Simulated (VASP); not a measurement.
Here is a VASP 6.6.1 calculation.

The input INCAR:

```
SYSTEM = RuPtSe3
PREC = Accurate
ENCUT = 600
EDIFF = 1E-6
ISMEAR = 0
SIGMA = 0.1
LREAL = .FALSE.
LASPH = .TRUE.
NELM = 80
ALGO = Normal
ISIF = 3
LWAVE = .FALSE.
LCHARG = .FALSE.
GGA = PE
IBRION = 2
NSW = 90
EDIFFG = -0.04
```

Contents of KPOINTS:

```
Automatic mesh
0
G
  4 4 4
  0 0 0
```

The input POSCAR:

```
RuPtSe3
1.0
    4.6570489081      0.0000000000      0.0000000000
    0.0000000000      4.6570489081      0.0000000000
    0.0000000000      0.0000000000      4.6570489081
Ru Pt Se
1 1 3
Direct
    0.5000000000      0.5000000000      0.5000000000
    0.0000000000      0.0000000000      0.0000000000
    0.0000000000      0.5000000000      0.5000000000
    0.5000000000      0.0000000000      0.5000000000
    0.5000000000      0.5000000000      0.0000000000
```

Potentials or basis: VASP PAW PBE potentials, release 64 (Ru_pv, Pt, Se).

Run with:

```console
$ cat potpaw_PBE.64/Ru_pv/POTCAR potpaw_PBE.64/Pt/POTCAR potpaw_PBE.64/Se/POTCAR > POTCAR
$ mpirun -np 1 vasp_std > vasp.out
```

Q: Estimate the relaxed volume.

A: 22.03 Å³/atom.

Q: What does it give for the space group after relaxing (to 0.05 Å)?

A: Pm-3m (No. 221).

Q: Predict the relaxed cell.

A: a = 4.794 Å, b = 4.794 Å, c = 4.794 Å, α = 90.00°, β = 90.00°, γ = 90.00°.

Final structure:
```
CELL_PARAMETERS angstrom
4.79396 0.00000 0.00000
0.00000 4.79396 0.00000
0.00000 0.00000 4.79396
ATOMIC_POSITIONS crystal
Ru 0.50000 0.50000 0.50000
Pt 0.00000 0.00000 0.00000
Se 0.00000 0.50000 0.50000
Se 0.50000 0.00000 0.50000
Se 0.50000 0.50000 0.00000
```

The PBE cell relaxation behind this (5 atoms in its input) took 69 s (wall time) on one MPI rank of AMD EPYC 9R14 (Zen 4). The host was shared with other jobs.

A second look at the settings:

The output of the VASP run above holds a warning:

```
Your highest band is occupied at some k-points! Unless you are
performing a calculation for an insulator or semiconductor, without
unoccupied bands, you have included TOO FEW BANDS!! Please increase
the parameter NBANDS in file INCAR to ensure that the highest band
is unoccupied at all k-points. It is always recommended to include
a few unoccupied bands to accelerate the convergence of
molecular-dynamics runs (even for insulators or semiconductors),
since the presence of unoccupied bands improves wavefunction
prediction and helps to suppress 'band-crossings'.
```

With 25 bands the highest one wasn't always empty. A run without an empty band can't tell whether further states should be occupied, and if they should, its results are off.

The run was repeated with this line in the INCAR, and nothing else changed:

```
NBANDS = 35
```

The warning no longer appears.

|  | first run | second run |
| --- | --- | --- |
| energy per atom, σ → 0 (eV) | -4.2850 | -4.2880 |
| relaxed volume per atom (Å³) | 22.03 | 22.03 |
| relaxed length of the first cell vector (Å) | 4.794 | 4.794 |

With the change the energy per atom falls by 0.0030 eV. As far as this setting goes, the second run's values are the better ones. The other settings and the input cell are as before, and weren't tested.

Both runs used VASP 6.6.1, the later one in a build with local bug fixes that don't change this comparison. The second took 126 s on one core of an Intel Xeon Platinum 8375C, on a shared host.
